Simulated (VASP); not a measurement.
# GW on SnS2 (Berndtite-2T), part 3 of 4

Aim: the quasiparticle gap of SnS2 (Berndtite-2T), and what it costs to get it. The cell is of the CdI2 type, one of the forms listed for this formula. The start is a cell from a database of measured crystal structures.

VASP 6.6.1, plane waves and PAW; the level of theory is named at each step.

So far, gap on the k-mesh (eV): step 3 (empty bands, functional PBE) 1.46.

The database entry behind the starting cell differs from later determinations by our own check (c about 0.5 % short), so it need not match the best structure at ambient conditions.

## 4. evGW0 (continued)

Level of this step: evGW0 on PBE; plane waves and PAW (Sn_d_GW, S_GW) (VASP).

From OUTCAR (step 4):

```text
The static configuration has the point symmetry D_3d.

 Found     24 irreducible k-points:

   k-points           NKPTS =     24   k-points in BZ     NKDIM =    144   number of bands    NBANDS=    440

   NELECT =      26.0000    total number of electrons

 E-fermi :   4.6020

 QP shifts <psi_nk| G(iteration)W_0 |psi_nk>: iteration 1
 for sc-GW calculations column KS-energies equals QP-energies in previous step
 and V_xc(KS)=  KS-energies - (<T + V_ion + V_H > + <T+V_H+V_ion>^1  + <V_x>^1)
 k-point   1 :       0.0000    0.0000    0.0000
  band No.  KS-energies  QP-energies   sigma(KS)   V_xc(KS)     V^pw_x(r,r')   Z            occupation Imag(sigma)
    ...
     10       3.2092       2.4817     -14.3093     -13.3225     -15.9191       0.7373       2.0000       0.0678
     11       3.4919       2.8177     -14.3284     -13.4073     -15.8208       0.7320       2.0000       0.0675
     12       3.4919       2.8177     -14.3284     -13.4073     -15.8208       0.7320       2.0000       0.0675
     13       3.8709       3.1195     -14.5114     -13.4868     -16.1778       0.7334       2.0000       0.0675
     14       5.8345       5.9795     -12.0550     -12.2415      -8.3805       0.7777       0.0000      -0.0626
     15       7.5158       7.6590     -10.2553     -10.4369      -6.0545       0.7883       0.0000      -0.1008
     16       9.3026       9.6044     -11.0906     -11.4817      -6.3364       0.7717       0.0000      -0.1456
     17       9.3026       9.6044     -11.0906     -11.4817      -6.3364       0.7717       0.0000      -0.1456
    ...

 k-point   2 :       0.1667    0.0000    0.0000
  band No.  KS-energies  QP-energies   sigma(KS)   V_xc(KS)     V^pw_x(r,r')   Z            occupation Imag(sigma)
    ...
     10       2.4389       1.7095     -13.9074     -12.9047     -15.7546       0.7274       2.0000       0.0932
     11       2.4602       1.7445     -13.6635     -12.6804     -15.4257       0.7280       2.0000       0.0954
     12       3.7307       3.0477     -14.4782     -13.5502     -15.9049       0.7360       2.0000       0.0610
     13       3.8255       3.0765     -14.4404     -13.4187     -16.1017       0.7331       2.0000       0.0677
     14       6.7751       7.0039     -12.7105     -13.0138      -8.8092       0.7546       0.0000      -0.0791
     15       8.3445       8.5187     -10.5332     -10.7561      -6.1495       0.7816       0.0000      -0.1104
     16       9.3788       9.6083     -11.0833     -11.3809      -6.4556       0.7713       0.0000      -0.1436
     17       9.7903      10.1151     -11.3040     -11.7276      -6.4068       0.7668       0.0000      -0.1668
    ...

 k-point   3 :       0.3333    0.0000    0.0000
  band No.  KS-energies  QP-energies   sigma(KS)   V_xc(KS)     V^pw_x(r,r')   Z            occupation Imag(sigma)
    ...
     10       1.1384       0.3503     -13.0230     -11.9249     -15.5626       0.7178       2.0000       0.1983
     11       1.6075       0.8652     -13.5988     -12.5706     -15.7381       0.7220       2.0000       0.1356
     12       3.3914       2.6417     -13.9668     -12.9365     -15.7064       0.7276       2.0000       0.0755
     13       3.6473       2.9523     -14.4135     -13.4676     -15.8776       0.7347       2.0000       0.0632
     14       5.9995       6.1805     -11.8534     -12.0897      -8.1512       0.7661       0.0000      -0.0735
     15       8.5704       8.7568     -10.5895     -10.8287      -6.1740       0.7793       0.0000      -0.1157
     16      10.0826      10.4073     -11.1752     -11.6006      -6.2863       0.7633       0.0000      -0.1770
     17      10.1945      10.3341      -9.6768      -9.8567      -5.1551       0.7756       0.0000      -0.1372
    ...

 QP shifts <psi_nk| G(iteration)W_0 |psi_nk>: iteration 2
 k-point   1 :       0.0000    0.0000    0.0000
  band No. old QP-enery  QP-energies   sigma(KS)   T+V_ion+V_H  V^pw_x(r,r')   Z            occupation Imag(sigma)
    ...
     10       2.4817       2.3375     -14.2450      16.5317     -15.9191       0.7392       2.0000       0.0693
     11       2.8177       2.6771     -14.2729      16.8993     -15.8208       0.7345       2.0000       0.0680
     12       2.8177       2.6771     -14.2729      16.8993     -15.8208       0.7345       2.0000       0.0680
     13       3.1195       2.9685     -14.4435      17.3577     -16.1778       0.7356       2.0000       0.0690
     14       5.9795       5.9682     -12.1109      18.0760      -8.3805       0.7818       0.0000      -0.0675
     15       7.6590       7.6714     -10.2781      17.9527      -6.0545       0.7918       0.0000      -0.1027
     16       9.6044       9.6209     -11.1583      20.7843      -6.3364       0.7652       0.0000      -0.1521
     17       9.6044       9.6209     -11.1583      20.7843      -6.3364       0.7652       0.0000      -0.1521
    ...

 QP shifts <psi_nk| G(iteration)W_0 |psi_nk>: iteration 3
 k-point   1 :       0.0000    0.0000    0.0000
  band No. old QP-enery  QP-energies   sigma(KS)   T+V_ion+V_H  V^pw_x(r,r')   Z            occupation Imag(sigma)
    ...
     10       2.3375       2.3054     -14.2376      16.5317     -15.9191       0.7395       2.0000       0.0691
     11       2.6771       2.6453     -14.2654      16.8993     -15.8208       0.7351       2.0000       0.0680
     12       2.6771       2.6453     -14.2654      16.8993     -15.8208       0.7351       2.0000       0.0680
     13       2.9685       2.9353     -14.4343      17.3577     -16.1778       0.7360       2.0000       0.0690
     14       5.9682       5.9602     -12.1180      18.0760      -8.3805       0.7824       0.0000      -0.0671
     15       7.6714       7.6666     -10.2874      17.9527      -6.0545       0.7867       0.0000      -0.1033
     16       9.6209       9.6144     -11.1718      20.7843      -6.3364       0.7721       0.0000      -0.1530
     17       9.6209       9.6144     -11.1718      20.7843      -6.3364       0.7721       0.0000      -0.1530
    ...

 QP shifts <psi_nk| G(iteration)W_0 |psi_nk>: iteration 4
 k-point   1 :       0.0000    0.0000    0.0000
  band No. old QP-enery  QP-energies   sigma(KS)   T+V_ion+V_H  V^pw_x(r,r')   Z            occupation Imag(sigma)
    ...
     10       2.3054       2.2978     -14.2366      16.5317     -15.9191       0.7396       2.0000       0.0691
     11       2.6453       2.6378     -14.2642      16.8993     -15.8208       0.7352       2.0000       0.0680
     12       2.6453       2.6378     -14.2642      16.8993     -15.8208       0.7352       2.0000       0.0680
     13       2.9353       2.9275     -14.4330      17.3577     -16.1778       0.7363       2.0000       0.0690
     14       5.9602       5.9574     -12.1194      18.0760      -8.3805       0.7825       0.0000      -0.0670
     15       7.6666       7.6639     -10.2895      17.9527      -6.0545       0.7868       0.0000      -0.1034
     16       9.6144       9.6134     -11.1711      20.7843      -6.3364       0.7746       0.0000      -0.1526
     17       9.6144       9.6134     -11.1711      20.7843      -6.3364       0.7746       0.0000      -0.1526
    ...

[... 7 parts as in an earlier step ...]

[... 26 further parts left out ...]
```

Numbers from this step:

```yaml
quasiparticle_gap_on_the_mesh: 2.519 eV
smallest_direct_quasiparticle_gap_on_the_mesh: 2.947 eV
gap_of_the_starting_orbitals_on_the_mesh: 1.462 eV
```

QP gap by iteration, by row:

| iteration | gap (eV) | direct gap (eV) |
| --- | --- | --- |
| 1 | 2.356 | 2.791 |
| 2 | 2.491 | 2.92 |
| 3 | 2.515 | 2.942 |
| 4 | 2.519 | 2.947 |

GW takes the gap from 1.462 to 2.519 eV. The last pass still moved it by +5 meV. The mesh misses a band edge: at the starting level the path gave a gap 0.05 eV smaller. Spin-orbit coupling is left out. The value holds for 440 bands, ENCUTGW = 200 eV and this mesh, and isn't shown to be converged in them.

## 5. Orbitals for another starting point

This step: PBE; plane waves and PAW (Sn_d_GW, S_GW) (VASP 6.6.1).

A hybrid converges faster from good orbitals, so a cheap PBE run writes WAVECAR first.

INCAR

```
SYSTEM = SnS2
PREC = Accurate
ENCUT = 300
EDIFF = 1E-05
NELM = 100
ISMEAR = 0
SIGMA = 0.01
LREAL = .FALSE.
ALGO = Normal
GGA = PE
NBANDS = 19
LORBIT = 11
LWAVE = .TRUE.
LCHARG = .FALSE.
KPAR = 8
```

POSCAR

```
SnS2
1.0
    3.6390000000      0.0000000000      0.0000000000
   -1.8195000000      3.1514664444      0.0000000000
    0.0000000000      0.0000000000      5.8680000000
Sn S
1 2
Direct
    0.0000000000      0.0000000000      0.0000000000
    0.3333333333      0.6666666667      0.2500000000
    0.6666666667      0.3333333333      0.7500000000
```

KPOINTS

```
Automatic mesh
0
Gamma
6 6 4
0 0 0
```

PAW data sets: Sn_d_GW and S_GW (PBE family, release 64).

The run is started by

```sh
mpirun -np 8 vasp_std
```

The program printed:

```text
[banner, memory and clock lines left out]
running    8 mpi-ranks, on    1 nodes
 distrk:  each k-point on    1 cores,    8 groups
 distr:  one band on    1 cores,    1 groups

 POSCAR found type information on POSCAR SnS
 POSCAR found :  2 types and       3 ions
 [... a notice as in an earlier step ...]

 LDA part: xc-table for (Slater+PW92), standard interpolation
 POSCAR, INCAR and KPOINTS ok, starting setup
 FFT: planning ... GRIDC
 FFT: planning ... GRID_SOFT
 FFT: planning ... GRID
 WAVECAR not read
 entering main loop
       N       E                     dE             d eps       ncg     rms          rms(c)
[... 10 cycles as in an earlier step ...]
DAV:  11    -0.130894700341E+02    0.34928E-05   -0.65890E-05  1324   0.732E-02
   1 F= -.13089470E+02 E0= -.13089470E+02  d E =-.318537E-15
 writing wavefunctions
```

The job ended after 2 s (8 MPI ranks of Intel Xeon 6975P-C (Granite Rapids), shared host; peak memory 1.3 GiB; 12 s of CPU time).

OUTCAR, selected parts (step 5):

```text
   NELECT =      26.0000    total number of electrons

 E-fermi :   3.9210

 k-point     1 :       0.0000    0.0000    0.0000
  band No.  band energies     occupation
    ...
      9       3.2088      2.00000
     10       3.2088      2.00000
     11       3.4916      2.00000
     12       3.4916      2.00000
     13       3.8705      2.00000
     14       5.8334      0.00000
     15       7.5144      0.00000
     16       9.3018      0.00000
     17       9.3018      0.00000
     18      12.7922      0.00000
    ...

  Total        1.5941957      1.5941957      1.3842384     -0.0000000      0.0000000      0.0000000
  in kB       37.9548566     37.9548566     32.9561610     -0.0000000      0.0000000      0.0000000
  external PRESSURE =      36.2886248 kB  Pullay stress =       0.0000000 kB

 POSITION                                       TOTAL-FORCE (eV/Angst)
 -----------------------------------------------------------------------------------
      0.00000      0.00000      0.00000        -0.000000      0.000000      0.000000
     -0.00000      2.10098      1.46700         0.000000     -0.000000      0.247871
      1.81950      1.05049      4.40100         0.000000      0.000000     -0.247871
 -----------------------------------------------------------------------------------
    total drift:                               -0.000000      0.000000      0.000000

  FREE ENERGIE OF THE ION-ELECTRON SYSTEM (eV)
  ---------------------------------------------------
  free  energy   TOTEN  =       -13.0894700341 eV

  energy  without entropy=      -13.0894700341  energy(sigma->0) =      -13.08947003

[... 9 parts as in an earlier step ...]

[... 8 further parts left out ...]
```

This step gave:

- Fermi energy: 3.921 eV
- pressure: 3.629 GPa
- least direct gap on the k-mesh: 1.940 eV

The run ends at a pressure of 3.63 GPa, with forces up to 0.25 eV/Å.

## 6. Another starting point

This step: HSE06; plane waves and PAW (Sn_d_GW, S_GW) (VASP 6.6.1).

To see how much the result owes to its start, the ground state is made again with HSE06. EDIFF is tight for accurate orbitals, and a narrow smearing avoids fractional occupations.

INCAR

```
SYSTEM = SnS2
PREC = Accurate
ENCUT = 300
EDIFF = 1E-08
NELM = 100
ISMEAR = 0
SIGMA = 0.01
LREAL = .FALSE.
ALGO = Normal
LHFCALC = .TRUE.
AEXX = 0.25
GGA = PE
HFSCREEN = 0.2
LASPH = .TRUE.
NBANDS = 19
PRECFOCK = Fast
LORBIT = 11
LWAVE = .TRUE.
LCHARG = .FALSE.
KPAR = 8
```

POSCAR is that of step 5.

KPOINTS is that of step 5.

The WAVECAR or CHGCAR of an earlier step is read.

The run is started by

```sh
mpirun -np 8 vasp_std
```

The program printed:

```text
[banner, memory and clock lines left out]
running    8 mpi-ranks, on    1 nodes
 distrk:  each k-point on    1 cores,    8 groups
 distr:  one band on    1 cores,    1 groups

 POSCAR found type information on POSCAR SnS
 POSCAR found :  2 types and       3 ions
 [... a notice as in an earlier step ...]

 LDA part: xc-table for (Slater+PW92), standard interpolation
 found WAVECAR, reading the header
 POSCAR, INCAR and KPOINTS ok, starting setup
 FFT: planning ... GRIDC
 FFT: planning ... GRID_SOFT
 FFT: planning ... GRID
 reading WAVECAR
 the WAVECAR file was read successfully
 initial charge from wavefunction
 entering main loop
       N       E                     dE             d eps       ncg     rms          rms(c)
DAV:   1    -0.161618613078E+02   -0.16162E+02   -0.51609E-01  1230   0.137E+01    0.668E-01
DAV:   2    -0.161696211343E+02   -0.77598E-02   -0.34923E-02  1362   0.159E+00    0.606E-01
DAV:   3    -0.161685013637E+02    0.11198E-02   -0.35901E-03  1528   0.869E-01    0.409E-01
DAV:   4    -0.161680740474E+02    0.42732E-03   -0.45997E-04  1264   0.458E-01    0.259E-01
DAV:   5    -0.161679268226E+02    0.14722E-03   -0.90532E-05  1178   0.219E-01    0.157E-01
DAV:   6    -0.161678769387E+02    0.49884E-04   -0.35029E-05  1341   0.106E-01    0.941E-02
DAV:   7    -0.161678617533E+02    0.15185E-04   -0.11110E-05  1384   0.499E-02    0.560E-02
DAV:   8    -0.161678570252E+02    0.47281E-05   -0.28775E-06  1448   0.270E-02    0.337E-02
DAV:   9    -0.161678555239E+02    0.15014E-05   -0.76700E-07  1432   0.155E-02    0.204E-02
DAV:  10    -0.161678550690E+02    0.45483E-06   -0.24167E-07  1448   0.861E-03    0.123E-02
DAV:  11    -0.161678549680E+02    0.10103E-06   -0.76831E-08  1440   0.471E-03    0.744E-03
DAV:  12    -0.161678549597E+02    0.83101E-08   -0.21486E-08   950   0.262E-03
   1 F= -.16167855E+02 E0= -.16167855E+02  d E =-.145437E-59
 writing wavefunctions
```

Run time: 2.5 min. Hardware: 8 MPI ranks; peak memory 2 GiB.

OUTCAR, selected parts (step 6):

```text
   k-points           NKPTS =     24   k-points in BZ     NKDIM =    144   number of bands    NBANDS=     19

   NELECT =      26.0000    total number of electrons

  exchange ACFDT corr.  =         0.00000000  see jH, gK, PRB 81, 115126

 E-fermi :   3.3199

 k-point     1 :       0.0000    0.0000    0.0000
  band No.  band energies     occupation
    ...
      9       2.5444      2.00000
     10       2.5444      2.00000
     11       2.8774      2.00000
     12       2.8774      2.00000
     13       3.2069      2.00000
     14       6.1707      0.00000
     15       7.8550      0.00000
     16       9.8089      0.00000
     17       9.8089      0.00000
     18      13.3397      0.00000
    ...

 POSITION                                       TOTAL-FORCE (eV/Angst)
 -----------------------------------------------------------------------------------
      0.00000      0.00000      0.00000        -0.000000     -0.000000      0.000000
     -0.00000      2.10098      1.46700        -0.000000     -0.000000     -0.246446
      1.81950      1.05049      4.40100         0.000000      0.000000      0.246446
 -----------------------------------------------------------------------------------
    total drift:                               -0.000000     -0.000000      0.000000

  FREE ENERGIE OF THE ION-ELECTRON SYSTEM (eV)
  ---------------------------------------------------
  free  energy   TOTEN  =       -16.1678549597 eV

  energy  without entropy=      -16.1678549597  energy(sigma->0) =      -16.16785496

[... 7 parts as in an earlier step ...]

[... 9 further parts left out ...]
```

The PAW data sets were made with PBE, which is usual practice but a small mismatch for other functionals.

This step gave:

| Item | Value |
| --- | --- |
| free energy (TOTEN) | -16.17 eV |
| Fermi energy | 3.320 eV |
| gap on the k-mesh | 2.366 eV |
| least direct gap on the k-mesh | 2.813 eV |

## 7. Empty bands, functional HSE06

The next step needs empty bands that the ground-state run didn't converge, so the Hamiltonian is diagonalised exactly for NBANDS bands, in a single step. LOPTICS writes the k-derivatives of the orbitals (WAVEDER), which give the long-wavelength limit of the screening.

INCAR

```
SYSTEM = SnS2
PREC = Accurate
ENCUT = 300
ISMEAR = 0
SIGMA = 0.01
LREAL = .FALSE.
LHFCALC = .TRUE.
AEXX = 0.25
GGA = PE
HFSCREEN = 0.2
LASPH = .TRUE.
NBANDS = 440
PRECFOCK = Fast
ALGO = Exact
NELM = 1
LWAVE = .TRUE.
LCHARG = .FALSE.
LOPTICS = .TRUE.
NEDOS = 1000
CSHIFT = 0.1
```

POSCAR is that of step 6.

KPOINTS is that of step 6.

The run starts from files that an earlier step left in the folder.

The run is started by

```sh
mpirun -np 8 vasp_std
```

The program printed:

```text
[... set-up lines as in an earlier step ...]
 entering main loop
       N       E                     dE             d eps       ncg     rms          rms(c)
DIA:   1    -0.161678550131E+02   -0.16168E+02    0.00000E+00     0   0.000E+00
   1 F= -.16167855E+02 E0= -.16167855E+02  d E =-.383172E-19
 writing wavefunctions
 optical routines
 imaginary and real dielectric function
 recalculating local potential from charge density
 direction            1
 direction            2
 direction            3
```

Elapsed: 12 min, on 8 MPI ranks; peak memory 2.6 GiB.

Parts of OUTCAR (step 7):

```text
 POSITION                                       TOTAL-FORCE (eV/Angst)
 -----------------------------------------------------------------------------------
      0.00000      0.00000      0.00000         0.000000      0.000000      0.000000
     -0.00000      2.10098      1.46700        -0.000000      0.000000     -0.246467
      1.81950      1.05049      4.40100         0.000000      0.000000      0.246467
 -----------------------------------------------------------------------------------
    total drift:                                0.000000      0.000000     -0.000004

  FREE ENERGIE OF THE ION-ELECTRON SYSTEM (eV)
  ---------------------------------------------------
  free  energy   TOTEN  =       -16.1678550131 eV

  energy  without entropy=      -16.1678550131  energy(sigma->0) =      -16.16785501

[... 2 parts as in an earlier step ...]

[... 1 further part left out ...]
[key lines of the parts left out:]
E-fermi :   3.2658
```

## Going back to the frequency grid

VASP gave no warning about it, but the frequency grid of the run of evGW0 on PBE for SnS2 with 440 bands and a gap of 2.519 eV is coarse. The input set NOMEGA = 48 and nothing else about the grid, which reaches 233 eV with a spacing of 0.52 eV near 10 eV. Unless CSHIFT is set, fewer frequencies also mean a wider broadening of the response, and a wide broadening shifts the quasiparticle levels.

The rerun takes more frequencies, sets the end of the grid's dense part (OMEGAMAX), and fixes CSHIFT so that grid and broadening can be tested one at a time. After a fresh ground state and empty bands, the GW step runs with these changes:

```diff
-NOMEGA = 48
+NOMEGA = 384
+MAXMEM = 1400
+OMEGAMAX = 30
+CSHIFT = 0.2
```

MAXMEM only caps each rank's memory. One finer run alone wouldn't show convergence, so it is part of a series:

| run | NOMEGA | OMEGAMAX (eV) | CSHIFT (eV) | spacing near 10 eV (eV) | gap (eV) | wall time |
| --- | --- | --- | --- | --- | --- | --- |
| first run | 48 | default | default | 0.52 | 2.519 | 47 min |
| the same again | 48 | default | default | 0.52 | 2.519 | 68 min |
| test | 192 | 30 | 0.4 | 0.30 | 2.511 | 81 min |
| test | 192 | 30 | 0.2 | 0.30 | 2.493 | 80 min |
| rerun | 384 | 30 | 0.2 | 0.15 | 2.489 | 1.7 h |

Doubling the grid from 192 to 384 points moves the gap by 3 meV. Halving the broadening from 0.4 to 0.2 eV moves it by 19 meV. The rerun is thus converged in the frequency integration to about 0.02 eV. Differences are taken before rounding. The first run was on 8 MPI ranks of Intel Xeon 6975P-C (Granite Rapids), shared host. The new runs used another build of VASP 6.6.1, on 22 MPI ranks of AMD EPYC (Zen 3) in a virtual machine, shared host.

The quasiparticle gap on this mesh is 2.49 eV, not 2.52 eV: the first grid put it 0.03 eV (1 %) too high. The GW correction to the starting gap is +1.03 eV in place of +1.06 eV. The smallest direct gap goes from 2.95 to 2.92 eV. Anything else that rests on VASP's first quasiparticle levels still carries the first grid's error. The reruns keep the bands, response cutoff and k mesh of the first, so they say nothing about convergence in those.

(Part 3 of 4 ends here.)

[Lines on the potential files, build, host, timing and source positions are cut from VASP's logs without a mark.]

[Logs are printed without paths, hosts, clocks, repeated set-up lines and the standing remarks that a program may print on its own settings, such as how far it seeks lower states.]

[Hosts, paths, dates, database ids (printed as entryN), source tags and the programs' standing remarks are cut or masked in the printed files.]

[Pressures printed for these runs are not shown converged in the cutoff: they can be off by several GPa and have the wrong sign.]

[In band tables of VASP the shares of atoms and orbitals are scaled to a sum of 1 inside the atoms' spheres.]
